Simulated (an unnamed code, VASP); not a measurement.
## Si2Ge in VASP and in the unnamed code

```
Si Ge
1.0
     2.86861    0.00000    0.00000
    -1.43431    2.48429    0.00000
     0.00000    0.00000   13.70355
Si Ge
4 2
Cartesian
  0.0000 1.6562 0.0000
  1.4343 0.8281 11.5859
  1.4343 0.8281 2.1176
  1.4343 0.8281 6.8518
  0.0000 1.6562 9.1859
  0.0000 1.6562 4.5176
```

Alike in both runs: task relaxation of cell and atoms; functional PBE; k mesh 18 × 18 × 4; occupations gaussian, width 0.1 eV; no spin polarisation.

|  | VASP | unnamed code |
| --- | --- | --- |
| version | VASP 6.6.1 | unnamed code |
| potentials or method | VASP PAW PBE potentials, release 64 (Si, Ge_d), cutoff 500 eV | scalar-relativistic, plane waves, PAW |
| valence electrons in the cell | 44 | 44 |

|  | VASP | unnamed code | unnamed code less VASP |
| --- | --- | --- | --- |
| gap on the k mesh at the Fermi level, each at its own relaxed structure (eV) | none | none | - |
| relaxed volume (Å³/atom) | 16.27 | 16.25 | -0.023 |
| relaxed length of the cell vector where the two differ most in proportion (Å) | 2.822 | 2.819 | -0.0027 |

A gap of «none» marks a metal or a gap that the smearing closes.

Noted on VASP's run: too few bands were computed for a metal, which may touch its energy and stress.

Cost of the runs:

|  | VASP | unnamed code |
| --- | --- | --- |
| wall time | not given | 137 s |
| run on | 1 core | 1 thread |
| processor | Intel Xeon Platinum 8488C (Sapphire Rapids) | Intel Xeon 6975P-C (Granite Rapids) |
| launch command | `mpirun -np 1 vasp_std > vasp.out` | `dft run input.yaml --threads 1 --pin off --max-ram 2560MiB --backend cpu --events-out ev --progress --plain --runs-dir out` |

Each run was timed once on a host shared with other jobs, which can slow it. The unnamed code's time covers its whole relaxation, of 9 steps. The unnamed code was a development build. These times show the scale of the cost.

Follow-up:

There is a warning in the output of the VASP run above:

```
Your highest band is occupied at some k-points! Unless you are
performing a calculation for an insulator or semiconductor, without
unoccupied bands, you have included TOO FEW BANDS!! Please increase
the parameter NBANDS in file INCAR to ensure that the highest band
is unoccupied at all k-points. It is always recommended to include
a few unoccupied bands to accelerate the convergence of
molecular-dynamics runs (even for insulators or semiconductors),
since the presence of unoccupied bands improves wavefunction
prediction and helps to suppress 'band-crossings'.
```

With 26 bands the highest one wasn't always empty. A run without an empty band can't tell whether further states should be occupied, and if they should, its results are off.

So the calculation was run again with this line in the INCAR, all else as before:

```
NBANDS = 37
```

The warning no longer appears.

|  | first run | second run |
| --- | --- | --- |
| energy per atom, σ → 0 (eV) | -4.6079 | -4.6125 |
| relaxed volume per atom (Å³) | 16.27 | 16.24 |
| relaxed length of the first cell vector (Å) | 2.822 | 2.818 |

With the change the energy per atom falls by 0.0046 eV. As far as this setting goes, the second run's values are the better ones. But the second run ends far from its input cell, whose plane waves it kept, so it should be relaxed again from there. The other settings and the input cell are as before, and weren't tested.

Both runs used VASP 6.6.1, the later one in a build with local bug fixes that don't change this comparison.
